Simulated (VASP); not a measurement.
# PbO (F-43m) in VASP: G0W0 quasiparticle levels with PBE

Aim: the G0W0 quasiparticle levels of PbO with PBE.

Everything below comes from runs of VASP 6.6.1. Logs are shortened: lines on timing, memory, paths and dates and some standing lists are left out, and cuts for length are marked.

## 1. The cell of the first run

Symmetry: F-43m, No. 216, cubic system. Conventional cell: a = 5.598 Å, b = 5.598 Å, c = 5.598 Å, α = 90.00°, β = 90.00°, γ = 90.00°. Pb (site symmetry -43m) has 4 O at 2.42 Å within 3.2 Å. Within 3.2 Å of O (site symmetry -43m) lie 4 Pb at 2.42 Å.

## 2. G0W0 quasiparticle levels, PBE

The input, POSCAR:

```
PbO
1.0
    0.0000000000      2.7987768025      2.7987768025
    2.7987768025      0.0000000000      2.7987768025
    2.7987768025      2.7987768025      0.0000000000
Pb O
1 1
Direct
    0.0000000000      0.0000000000      0.0000000000
    0.2500000000      0.2500000000      0.2500000000
```

The input, INCAR.step1:

```
  PREC = Accurate
  ENCUT = 500
  EDIFF = 1E-8
  ISMEAR = 0
  SIGMA = 0.01
  LREAL = False
  LASPH = True
  NELM = 60
  ALGO = Normal
  LWAVE = True
  LCHARG = False
  GGA = PE
```

The input, INCAR.step2:

```
  PREC = Accurate
  ENCUT = 500
  EDIFF = 1E-8
  ISMEAR = 0
  SIGMA = 0.01
  LREAL = False
  LASPH = True
  NELM = 1
  ALGO = Exact
  LWAVE = True
  LCHARG = False
  GGA = PE
  NBANDS = 82
  LOPTICS = True
  ISTART = 1
```

The input, INCAR.step3:

```
  PREC = Accurate
  ENCUT = 500
  EDIFF = 1E-8
  ISMEAR = 0
  SIGMA = 0.01
  LREAL = False
  LASPH = True
  ALGO = EVGW0
  LWAVE = False
  LCHARG = False
  GGA = PE
  NELMGW = 1
  NBANDS = 82
  ENCUTGW = 80.0
  NOMEGA = 48
  PRECFOCK = Fast
  ISTART = 1
  NBANDSGW = 19
```

The input, KPOINTS:

```
regular mesh
0
Gamma
  4 4 4
```

Potentials or basis: VASP PAW PBE potentials, release 64 (Pb_d_GW, O_GW).

Command:

```bash
cat potpaw_PBE.64/Pb_d_GW/POTCAR potpaw_PBE.64/O_GW/POTCAR > POTCAR
cp INCAR.step1 INCAR
mpirun -np 1 vasp_std > vasp.out
cp INCAR.step2 INCAR
mpirun -np 1 vasp_std > vasp.out
cp INCAR.step3 INCAR
mpirun -np 1 vasp_std > vasp.out
```

OUTCAR:

```text
PREC = Accurate
   ENCUT = 500
   EDIFF = 1E-8
   ISMEAR = 0
   LREAL = False
   LASPH = True
   GGA = PE
   NELMGW = 1
   ENCUTGW = 80.0
   PRECFOCK = Fast
   ISTART = 1

 ion  position               nearest neighbor table
   1  0.000  0.000  0.000-   2 2.42   2 2.42   2 2.42   2 2.42
   2  0.250  0.250  0.250-   1 2.42   1 2.42   1 2.42   1 2.42

  LATTYP: Found a face centered cubic cell.
 ALAT       =     5.5975536050

  Lattice vectors:

 A1 = (   0.0000000000,   2.7987768025,   2.7987768025)
 A2 = (   2.7987768025,   0.0000000000,   2.7987768025)
 A3 = (   2.7987768025,   2.7987768025,   0.0000000000)

Analysis of symmetry for initial positions (statically):
=====================================================================
 Subroutine PRICEL returns:
 Original cell was already a primitive cell.

 Routine SETGRP: Setting up the symmetry group for a
 face centered cubic supercell.

 Subroutine GETGRP returns: Found 24 space group operations
 (whereof 24 operations were pure point group operations)
 out of a pool of 48 trial point group operations.

The static configuration has the point symmetry T_d .

Analysis of symmetry for dynamics (positions and initial velocities):
=====================================================================
 Subroutine PRICEL returns:
 Original cell was already a primitive cell.

 Routine SETGRP: Setting up the symmetry group for a
 face centered cubic supercell.

 Subroutine GETGRP returns: Found 24 space group operations
 (whereof 24 operations were pure point group operations)
 out of a pool of 48 trial point group operations.

The dynamic configuration has the point symmetry T_d .

 Subroutine INISYM returns: Found 24 space group operations
 (whereof 24 operations are pure point group operations),
 and found     1 'primitive' translations

----------------------------------------------------------------------------------------

                                     Primitive cell

  volume of cell :      43.8465

  direct lattice vectors                    reciprocal lattice vectors
     0.000000000  2.798776802  2.798776802    -0.178649473  0.178649473  0.178649473
     2.798776802  0.000000000  2.798776802     0.178649473 -0.178649473  0.178649473
     2.798776802  2.798776802  0.000000000     0.178649473  0.178649473 -0.178649473

  length of vectors
     3.958068112  3.958068112  3.958068112     0.309429963  0.309429963  0.309429963

  position of ions in fractional coordinates (direct lattice)
     0.000000000  0.000000000  0.000000000
     0.250000000  0.250000000  0.250000000

  ion indices of the primitive-cell ions
   primitive index   ion index
                 1           1
                 2           2

----------------------------------------------------------------------------------------

 KPOINTS: regular mesh

Automatic generation of k-mesh.
 Grid dimensions read from file:
 generate k-points for:    4    4    4

 Generating k-lattice:

  Cartesian coordinates                     Fractional coordinates (reciprocal lattice)
    -0.044662368  0.044662368  0.044662368     0.250000000  0.000000000  0.000000000
     0.044662368 -0.044662368  0.044662368     0.000000000  0.250000000  0.000000000
     0.044662368  0.044662368 -0.044662368     0.000000000  0.000000000  0.250000000

  Length of vectors
     0.077357491  0.077357491  0.077357491

  Shift w.r.t. Gamma in fractional coordinates (k-lattice)
     0.000000000  0.000000000  0.000000000

 Subroutine IBZKPT returns following result:
 ===========================================

 Found      8 irreducible k-points:

 Following reciprocal coordinates:
            Coordinates               Weight
  0.000000  0.000000  0.000000      1.000000
  0.250000  0.000000  0.000000      8.000000
  0.500000  0.000000  0.000000      4.000000
  0.250000  0.250000  0.000000      6.000000
  0.500000  0.250000  0.000000     24.000000
 -0.250000  0.250000  0.000000     12.000000
  0.500000  0.500000  0.000000      3.000000
 -0.250000  0.500000  0.250000      6.000000
   k-points           NKPTS =      8   k-points in BZ     NKDIM =     64   number of bands    NBANDS=     82
   number of dos      NEDOS =    301   number of ions     NIONS =      2
   total plane-waves  NPLWV =  27000
   dimension x,y,z NGX =    30 NGY =   30 NGZ =   30
   dimension x,y,z NGXF=    60 NGYF=   60 NGZF=   60
   ions per type =               1   1
   NGX,Y,Z   is equivalent  to a cutoff of  12.60, 12.60, 12.60 a.u.
   NGXF,Y,Z  is equivalent  to a cutoff of  25.20, 25.20, 25.20 a.u.
 SYSTEM =  unknown system
   PREC   = accura    normal or accurate (medium, high low for compatibility)
   ISTART =      1    job   : 0-new  1-cont  2-samecut
   ICHARG =      0    charge: 1-file 2-atom 10-const
   ISPIN  =      1    spin polarized calculation?
   LNONCOLLINEAR =      F non collinear calculations
   LSORBIT =      F    spin-orbit coupling
   LASPH  =      T    aspherical Exc in radial PAW
   ENCUT  =  500.0 eV  36.75 Ry    6.06 a.u.   7.22  7.22  7.22*2*pi/ulx,y,z
   NELM   =     60;   NELMIN=  2; NELMDL=  0     # of ELM steps
   EDIFF  = 0.1E-07   stopping-criterion for ELM
   LREAL  =      F    real-space projection
   EDIFFG = 0.1E-06   stopping-criterion for IOM
   NSW    =      0    number of steps for IOM
   IBRION =     -1    ionic relax: 0-MD 1-quasi-New 2-CG
   NFREE  =      0    steps in history (QN), initial steepest desc. (CG)
   ISIF   =      0    stress and relaxation
   ISYM   =      3    0-nonsym 1-usesym 2-fastsym
   POTIM  = 0.5000    time-step for ionic-motion
   TEBEG  =    0.0;   TEEND  =   0.0 temperature during run
   PSTRESS=    0.0 pullay stress
   NELECT =      22.0000    total number of electrons
   NUPDOWN=      -1.0000    fix difference up-down
   EMIN   =  10.00;   EMAX   =-10.00  energy-range for DOS
   EFERMI =   0.00;   METHOD = LEGACY
   ISMEAR =     0;   SIGMA  =   0.01  broadening in eV -4-tet -1-fermi 0-gaus
   EFERMI_NEDOS =   21; number of points for ismear=-14 and -15
   IALGO  =     38    algorithm
   IMIX   =      4    mixing-type and parameters
     AMIX     =   0.40;   BMIX     =  1.00
     AMIX_MAG =   1.60;   BMIX_MAG =  1.00
  volume/ion in A,a.u.               =      21.92       147.95
  Fermi-wavevector in a.u.,A,eV,Ry     =   1.300881  2.458308 23.025010  1.692291
  Thomas-Fermi vector in A             =   2.432051
   LORBIT       =      0    0 simple, 1 ext, 2 COOP (PROOUT), +10 PAW based schemes
   GGA     = PE    functional components
   LHFCALC =     T    Hartree Fock is set to
   PRECFOCK=fast      Normal, Fast or Accurate (Low or Medium for compatibility)
   ENCUT4O =  -1.0   cutoff for four orbital integrals eV
   NKREDX  =     1    reduce k-point grid by
   NKREDY  =     1    reduce k-point grid by
   NKREDZ  =     1    reduce k-point grid by
   AEXX    =    1.0000 exact exchange contribution
   HFSCREEN=    0.0000 screening length (either q_TF or 0.3 A-1)
   HFSCREENC=   0.0000 screening length for correlation (either q_TF or 0.3 A-1)
   ENCUTFOCK=  -1.0 apply spherical cutoff to Coloumb kernel
   IVDW    =     0    specifies the selected vdW correction
   LEPSILON=     F    determine dielectric tensor
   LRPA    =     F    only Hartree local field effects (RPA)
   LRPAFORCE           =     F    calculate RPA forces
   ENCUTGW             =  80.0    cutoff for response function in eV
   ENCUTGWSOFT         =  64.0    soft cutoff for Coulomb kernel in GW response function in eV
   ENCUTLF             =  -1.0    cutoff for local field effects
   NELMGW              =     1    number of iterations in solving QP/BSE equation
   NELMHF              =     1    number of iterations in the inner HF iteration
   NKREDLFX            =     1    NKREDLFY  =   1   NKREDLFZ  =   1
 non-spin polarized calculation
 Gauss-broadening in eV      SIGMA  =   0.01
  energy-cutoff  :      500.00
  volume of cell :       43.85
 maximum number of plane-waves:      1139
 NGX is ok and might be reduce to    30
  NGX = 16; NGY = 16; NGZ = 16
   NGX = 15   NGY = 15   NGZ = 15
 maximum number of plane-waves:        76
 NGX is ok and might be reduce to    14

 QP shifts <psi_nk| G(iteration)W_0 |psi_nk>: iteration 1
 for sc-GW calculations column KS-energies equals QP-energies in previous step
 and V_xc(KS)=  KS-energies - (<T + V_ion + V_H > + <T+V_H+V_ion>^1  + <V_x>^1)

 k-point   1 :       0.0000    0.0000    0.0000
  band No.  KS-energies  QP-energies   sigma(KS)   V_xc(KS)     V^pw_x(r,r')   Z            occupation Imag(sigma)

      1    -136.6807    -164.9165     -29.6348       5.4439     -36.1678       0.8049       2.0000       1.0964
      2     -15.4266     -17.7043     -21.4073     -18.4308     -29.7657       0.7652       2.0000       2.6318
      3     -14.0990     -23.2653     -21.0156      -9.9238     -25.3141       0.8264       2.0000       1.0642
      4     -14.0990     -23.2653     -21.0156      -9.9238     -25.3141       0.8264       2.0000       1.0642
      5     -14.0990     -23.2653     -21.0156      -9.9238     -25.3141       0.8264       2.0000       1.0642
      6     -14.0001     -23.2013     -21.0414      -9.8566     -25.2635       0.8226       2.0000       0.9826
[... 11 lines left out ...]
     18      14.3889      14.9315      -6.5342      -7.1508      -2.3698       0.8800       0.0000      -1.0563
     19      15.8685      16.4365      -5.4403      -6.0831      -1.4139       0.8837       0.0000      -1.0344

 k-point   2 :       0.2500    0.0000    0.0000
  band No.  KS-energies  QP-energies   sigma(KS)   V_xc(KS)     V^pw_x(r,r')   Z            occupation Imag(sigma)

      1    -136.6805    -164.8724     -29.6348       5.4455     -36.1677       0.8036       2.0000       1.0964
      2     -15.4913     -18.7130     -21.5022     -17.3130     -29.3731       0.7691       2.0000       2.4205
      3     -14.0744     -23.2503     -21.0280      -9.9142     -25.3141       0.8256       2.0000       1.0498
      4     -14.0744     -23.2503     -21.0280      -9.9142     -25.3141       0.8256       2.0000       1.0498
      5     -13.9913     -23.1902     -21.0551      -9.8632     -25.2838       0.8219       2.0000       0.9875
      6     -13.9913     -23.1902     -21.0551      -9.8632     -25.2838       0.8219       2.0000       0.9875
[... 11 lines left out ...]
     18      14.8621      15.6449      -7.5488      -8.4331      -3.4630       0.8854       0.0000      -1.1163
     19      18.2509      19.3871      -8.5105      -9.8012      -4.0153       0.8802       0.0000      -1.3288
[... 96 lines left out ...]
      1    -136.6806    -164.8653     -29.6345       5.4448     -36.1674       0.8035       2.0000       1.0964
      2     -15.5887     -19.7668     -21.5759     -16.1848     -28.9616       0.7750       2.0000       2.2139
      3     -14.0680     -23.2252     -20.9461      -9.8436     -25.1846       0.8248       2.0000       1.0116
      4     -13.9620     -23.1948     -21.1333      -9.9152     -25.3997       0.8230       2.0000       1.0163
      5     -13.9620     -23.1948     -21.1333      -9.9152     -25.3997       0.8230       2.0000       1.0163
      6     -13.9559     -23.1663     -21.0869      -9.8636     -25.3096       0.8206       2.0000       0.9804
[... 11 lines left out ...]
     18      18.5316      19.6440      -7.5581      -8.8222      -3.3496       0.8800       0.0000      -1.0642
     19      18.5316      19.6440      -7.5581      -8.8222      -3.3496       0.8800       0.0000      -1.0642

 k-point   8 :      -0.2500    0.5000    0.2500
  band No.  KS-energies  QP-energies   sigma(KS)   V_xc(KS)     V^pw_x(r,r')   Z            occupation Imag(sigma)

      1    -136.6808    -164.9110     -29.6345       5.4438     -36.1676       0.8048       2.0000       1.0965
      2     -15.5808     -19.6995     -21.5942     -16.2746     -29.0192       0.7743       2.0000       2.2275
      3     -14.0414     -23.2133     -20.9882      -9.8545     -25.2268       0.8238       2.0000       1.0081
      4     -14.0375     -23.2289     -21.0412      -9.8901     -25.3121       0.8243       2.0000       1.0269
      5     -13.9823     -23.1845     -21.0558      -9.8599     -25.2820       0.8219       2.0000       0.9869
      6     -13.9597     -23.1892     -21.1298      -9.9086     -25.3913       0.8225       2.0000       1.0105
[... 11 lines left out ...]
     18      16.4474      17.4132      -7.7425      -8.8535      -3.5394       0.8693       0.0000      -0.9753
     19      19.4565      20.7995      -7.9268      -9.4648      -3.5927       0.8732       0.0000      -1.0947
```

Wall time 2 min (1 thread of Intel Xeon 6975P-C, shared host); peak memory 0.39 GiB.

Results:

```yaml
Band_gap_on_the_k_mesh_mean-field_level: 0.43 eV, indirect (least direct gap 0.61 eV)
Quasiparticle_gap: 1.06 eV
Least_direct_quasiparticle_gap: 1.43 eV
```

Mean-field levels at points of the mesh, in eV from the valence-band top:
| k point | band 8 | band 9 | band 10 | band 11 | band 12 | band 13 | band 14 | band 15 |
| --- | --- | --- | --- | --- | --- | --- | --- | --- |
| (0.00, 0.00, 0.00) | -6.85 | -2.28 | -2.28 | -2.28 | 5.27 | 5.27 | 5.27 | 8.17 |
| (0.50, 0.00, 0.00) | -7.88 | -2.75 | -2.75 | -2.22 | 2.42 | 5.48 | 5.48 | 8.76 |
| (0.50, 0.50, 0.00) | -7.87 | -3.53 | -3.53 | -0.18 | 0.43 | 5.88 | 5.88 | 6.38 |

Caveat: the k points lie up to 0.49 Å⁻¹ apart; screening cutoff and mesh are small and nothing is extrapolated, so the quasiparticle values aren't converged; spin-orbit coupling is left out, which moves the levels of the heavy elements. A k mesh can miss the band edges.

Refining the calculation:

There is a warning in the output of the VASP run above:

```
Automatic setting of frequency mesh for GW failed. Frequency mesh
properly not suitable for determining QP energies. Consider
increasing number of kpoints.
```

The frequency grid, with NOMEGA = 48 and OMEGAMAX left to VASP, is too coarse for a Kohn–Sham gap of 0.43 eV. The warning speaks of k-points, but it appears when OMEGAMAX/NOMEGA is more than about half the Kohn–Sham gap, and a denser frequency grid ends it on the same k mesh.

So the calculation was run again with these lines in the INCAR, and nothing else changed:

```
NOMEGA = 160
OMEGAMAX = 30
```

The warning no longer appears. A third run, with NOMEGA = 256, tests whether that is enough.

|  | first run | second run | third run |
| --- | --- | --- | --- |
| quasiparticle gap (eV) | 1.06 | 0.19 | 0.17 |
| least direct quasiparticle gap (eV) | 1.43 | 0.53 | 0.50 |

The coarse grid made the gap 0.87 eV wider than the second run's. Refining further moves it by only 0.02 eV, so about 0.17 eV is the value to keep from these settings. The k mesh, the bands and the response cutoff are unchanged, so this says nothing about their convergence.

All runs used VASP 6.6.1, the later ones in a build with local bug fixes that don't change this comparison. The second took 149 s on one core of an Intel Xeon Platinum 8375C, on a shared host.
